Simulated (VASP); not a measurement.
# Ru (P6_3/mmc) in VASP: vibrations by perturbation theory with LDA

Aim: the vibrations by perturbation theory of Ru with LDA.

All numbers are computed with VASP 6.6.1; they aren't measurements. Logs are shortened: lines on timing, memory, paths and dates and some standing lists are left out, and cuts for length are marked.

## Step 1: The cell of the first run

The structure is hexagonal, space group P6_3/mmc (No. 194). Conventional cell: a = 2.676 Å, b = 2.676 Å, c = 4.226 Å, α = 90.00°, β = 90.00°, γ = 120.00°. Ru (site symmetry -6m2) has 12 Ru at 2.62 to 2.68 Å within 3.5 Å.

## Step 2: Vibrations by perturbation theory, LDA

Contents of INCAR:

```
PREC = Accurate
ENCUT = 520
EDIFF = 1E-8
ISMEAR = -1
SIGMA = 0.15
LREAL = F
LASPH = T
NELM = 80
ALGO = Normal
ISIF = 2
LWAVE = F
LCHARG = T
GGA = CA
IBRION = 8
NSW = 1
```

Contents of KPOINTS:

```
Automatic mesh
0
Gamma
  15 15 8
```

Contents of POSCAR:

```
Ru
1.0
    2.6759343850      0.0000000000      0.0000000000
   -1.3379671925      2.3174271563      0.0000000000
    0.0000000000      0.0000000000      4.2262149603
Ru
2
Direct
    0.3333333333      0.6666666667      0.2500000000
    0.6666666667      0.3333333333      0.7500000000
```

Potentials or basis: VASP PAW LDA potentials, release 64 (Ru_pv).

The run is started by

```sh
cat potpaw_LDA.64/Ru_pv/POTCAR > POTCAR
mpirun -np 1 vasp_std > vasp.out
```

OUTCAR:

```text
PREC = Accurate
   ENCUT = 520
   EDIFF = 1E-8
   ISMEAR = -1
   LREAL = F
   LASPH = T
   NELM = 80
   ISIF = 2
   GGA = CA
   IBRION = 8
   NSW = 1

 ion  position               nearest neighbor table
   1  0.333  0.667  0.250-   2 2.62   2 2.62   2 2.62   2 2.62   2 2.62   2 2.62
   2  0.667  0.333  0.750-   1 2.62   1 2.62   1 2.62   1 2.62   1 2.62   1 2.62

  LATTYP: Found a hexagonal cell.
 ALAT       =     2.6759343850
 C/A-ratio  =     1.5793417746

  Lattice vectors:

 A1 = (   2.6759343850,   0.0000000000,   0.0000000000)
 A2 = (  -1.3379671925,   2.3174271563,   0.0000000000)
 A3 = (   0.0000000000,   0.0000000000,   4.2262149603)

Analysis of symmetry for initial positions (statically):
=====================================================================
 Subroutine PRICEL returns:
 Original cell was already a primitive cell.

 Routine SETGRP: Setting up the symmetry group for a
 hexagonal supercell.

 Subroutine GETGRP returns: Found 24 space group operations
 (whereof 12 operations were pure point group operations)
 out of a pool of 24 trial point group operations.

The static configuration has the point symmetry D_3d.
 The point group associated with its full space group is D_6h.

Analysis of symmetry for dynamics (positions and initial velocities):
=====================================================================
 Subroutine PRICEL returns:
 Original cell was already a primitive cell.

 Routine SETGRP: Setting up the symmetry group for a
 hexagonal supercell.

 Subroutine GETGRP returns: Found 24 space group operations
 (whereof 12 operations were pure point group operations)
 out of a pool of 24 trial point group operations.

The dynamic configuration has the point symmetry D_3d.
 The point group associated with its full space group is D_6h.

 Subroutine INISYM returns: Found 24 space group operations
 (whereof 12 operations are pure point group operations),
 and found     1 'primitive' translations
[... 674 lines left out ...]
    -1.337967193  2.317427156  0.000000000     0.000000000  0.431513024  0.000000000
     0.000000000  0.000000000  4.226214960     0.000000000  0.000000000  0.236618347

 POSITION                                       TOTAL-FORCE (eV/Angst)
 -----------------------------------------------------------------------------------
     -0.00000      1.54495      1.05655         0.000000     -0.000000      0.000000
      1.33797      0.77248      3.16966        -0.000000      0.000000      0.000000
 -----------------------------------------------------------------------------------
    total drift:                               -0.000000      0.000000     -0.000000

  FREE ENERGIE OF THE ION-ELECTRON SYSTEM (eV)
  ---------------------------------------------------
  free  energy   TOTEN  =       -21.4509455583 eV

  energy  without entropy=      -21.3370967049  energy(sigma->0) =      -21.39402113

[... ionic steps 2 to 3 ...]

--------------------------------------- Ionic step        4  -------------------------------------------

------------------------ aborting loop because EDIFF is reached ----------------------------------------

[... ionic steps 5 to 5 ...]

--------------------------------------- Ionic step        6  -------------------------------------------

 Free energy of the ion-electron system (eV)
  ---------------------------------------------------
  ---------------------------------------------------
  free energy    TOTEN  =        -0.73402037 eV

  energy without entropy =       -0.73402037

------------------------ aborting loop because EDIFF is reached ----------------------------------------

 INTERNAL STRAIN TENSOR  FOR ION    1  DIRECTION 3   (eV/Angst):
 -----------------------------------------------------------------------------
    -0.07837  0.00000 -0.00000
     0.00000 -0.07837 -0.00000
     0.00000  0.00000  0.16281

 INTERNAL STRAIN TENSOR FOR ION    2 for displacements in x,y,z  (eV/Angst):
          X           Y           Z          XY          YZ          ZX
  --------------------------------------------------------------------------------
  x     0.00000     0.00000     0.00000     3.30102     0.00000     0.00000
  y     3.30102    -3.30102     0.00000     0.00000     0.00000     0.00000
  z    -0.00000    -0.00000    -0.00000     0.00000    -0.00000     0.00000

 SECOND DERIVATIVES (NOT SYMMETRIZED)
 ------------------------------------
               1X          1Y          1Z          2X          2Y          2Z
  1X    -7.703133   -0.000000    0.000000    7.703133    0.000000    0.000000
  1Y    -0.000000   -7.703133    0.000000    0.000000    7.703133    0.000000
  1Z    -0.000000   -0.000000  -13.869591    0.000000    0.000000   13.869591
  2X     7.703133    0.000000    0.000000   -7.703133   -0.000000    0.000000
  2Y     0.000000    7.703133    0.000000   -0.000000   -7.703133    0.000000
  2Z     0.000000    0.000000   13.869591   -0.000000   -0.000000  -13.869591

 Eigenvectors and eigenvalues of the dynamical matrix
 ----------------------------------------------------

   1 f  =    8.190048 THz    51.459587 2PiTHz  273.190581 cm-1    33.871300 meV
             X         Y         Z           dx          dy          dz
     -0.000000  1.544951  1.056554     0.000000    0.000000    0.707107
      1.337967  0.772476  3.169661    -0.000000   -0.000000   -0.707107
[... 11 lines left out ...]
   4 f  =    0.000000 THz     0.000001 2PiTHz    0.000003 cm-1     0.000000 meV
             X         Y         Z           dx          dy          dz
     -0.000000  1.544951  1.056554     0.227399   -0.651406    0.154787
      1.337967  0.772476  3.169661     0.227399   -0.651406    0.154787

   5 f/i=    0.000000 THz     0.000000 2PiTHz    0.000001 cm-1     0.000000 meV
             X         Y         Z           dx          dy          dz
     -0.000000  1.544951  1.056554    -0.669093   -0.215087    0.077800
      1.337967  0.772476  3.169661    -0.669093   -0.215087    0.077800

   6 f/i=    0.000000 THz     0.000001 2PiTHz    0.000004 cm-1     0.000000 meV
             X         Y         Z           dx          dy          dz
     -0.000000  1.544951  1.056554     0.024588    0.171486    0.685557
      1.337967  0.772476  3.169661     0.024588    0.171486    0.685557

--------------------------------------------------------------------------------------------------------

 ELASTIC MODULI CONTR FROM IONIC RELAXATION (kBar)
 Direction    XX          YY          ZZ          XY          YZ          ZX
 --------------------------------------------------------------------------------
 XX         -86.4780     86.4780     -0.0000     -0.0000     -0.0000      0.0000
 YY          86.4780    -86.4780     -0.0000      0.0000     -0.0000      0.0000
 ZZ          -0.0000     -0.0000     -0.0000     -0.0000     -0.0000      0.0000
 XY          -0.0000      0.0000     -0.0000    -86.4780     -0.0000      0.0000
 YZ          -0.0000     -0.0000     -0.0000     -0.0000     -0.0000      0.0000
 ZX           0.0000      0.0000      0.0000      0.0000      0.0000      0.0000
 --------------------------------------------------------------------------------
```

OSZICAR:

```text
N       E                     dE             d eps       ncg     rms          rms(c)
DAV:   1     0.285543357207E+03    0.28554E+03   -0.18099E+04  4860   0.174E+03
DAV:   2    -0.160170244640E+02   -0.30156E+03   -0.29597E+03  5180   0.499E+02
DAV:   3    -0.228198565134E+02   -0.68028E+01   -0.66055E+01  5060   0.804E+01
DAV:   4    -0.228951834936E+02   -0.75327E-01   -0.75188E-01  6078   0.728E+00
[... 63 lines left out ...]
RMM:  20    -0.734020392315E+00    0.33436E-07   -0.49907E-07  5407   0.108E-04    0.325E-06
RMM:  21    -0.734020385955E+00    0.63594E-08   -0.39009E-07  6130   0.105E-04    0.338E-06
RMM:  22    -0.734020376169E+00    0.97867E-08   -0.21582E-07  8623   0.104E-04    0.234E-06
RMM:  23    -0.734020373184E+00    0.29842E-08   -0.17179E-07  4480   0.101E-04    0.204E-06
RMM:  24    -0.734020365679E+00    0.75049E-08   -0.91977E-08  4117   0.999E-05    0.212E-06
 Linear response finished
```

stdout:

```text
POSCAR found type information on POSCAR Ru
 POSCAR found :  1 types and       2 ions
 scaLAPACK will be used
 LDA part: xc-table for (Slater(with rela. corr.)+CA(PZ))
 , standard interpolation
 POSCAR, INCAR and KPOINTS ok, starting setup
 FFT: planning ... GRIDC
 FFT: planning ... GRID_SOFT
 FFT: planning ... GRID
 WAVECAR not read
[... 13 lines left out ...]
|                                                                             |
 -----------------------------------------------------------------------------

 Linear response reoptimize wavefunctions to high precision
 Linear response DOF=           2
 Linear response progress:
 first order change of Fermi-energy  -0.43316E-05
 force on displaced ion       1 direction 1 :  -7.703   0.001   0.000
 Linear response progress:
 first order change of Fermi-energy   0.11819E-03
 force on displaced ion       1 direction 3 :   0.000   0.000 -13.870
 Linear response finished
```

Wall time 5.4 min (1 thread of Intel Xeon 6975P-C (Granite Rapids), shared host); peak memory 0.56 GiB.

What came out:

* Highest phonon frequency at Γ: 273 cm⁻¹

Phonon frequencies in cm⁻¹ (negative: imaginary):
| q point | frequencies |
| --- | --- |
| (0.000, 0.000, 0.000) | 0 0 0 204 204 273 |

Follow-up:

The output of the VASP run above holds a warning:

```
Your highest band is occupied at some k-points! Unless you are
performing a calculation for an insulator or semiconductor, without
unoccupied bands, you have included TOO FEW BANDS!! Please increase
the parameter NBANDS in file INCAR to ensure that the highest band
is unoccupied at all k-points. It is always recommended to include
a few unoccupied bands to accelerate the convergence of
molecular-dynamics runs (even for insulators or semiconductors),
since the presence of unoccupied bands improves wavefunction
prediction and helps to suppress 'band-crossings'.
```

With 18 bands the highest one wasn't always empty. A run without an empty band can't tell whether further states should be occupied, and if they should, its results are off.

So the calculation was run again with this line in the INCAR, all else as before:

```
NBANDS = 26
```

The warning no longer appears.

|  | first run | second run |
| --- | --- | --- |
| highest mode of the calculated cell (cm⁻¹) | 273 | 273 |

Here the values hardly move, which could only be known by checking.

Both runs used VASP 6.6.1, the later one in a build with local bug fixes. The second took 6.5 min on one core of an Intel Xeon Platinum 8375C, on a shared host.
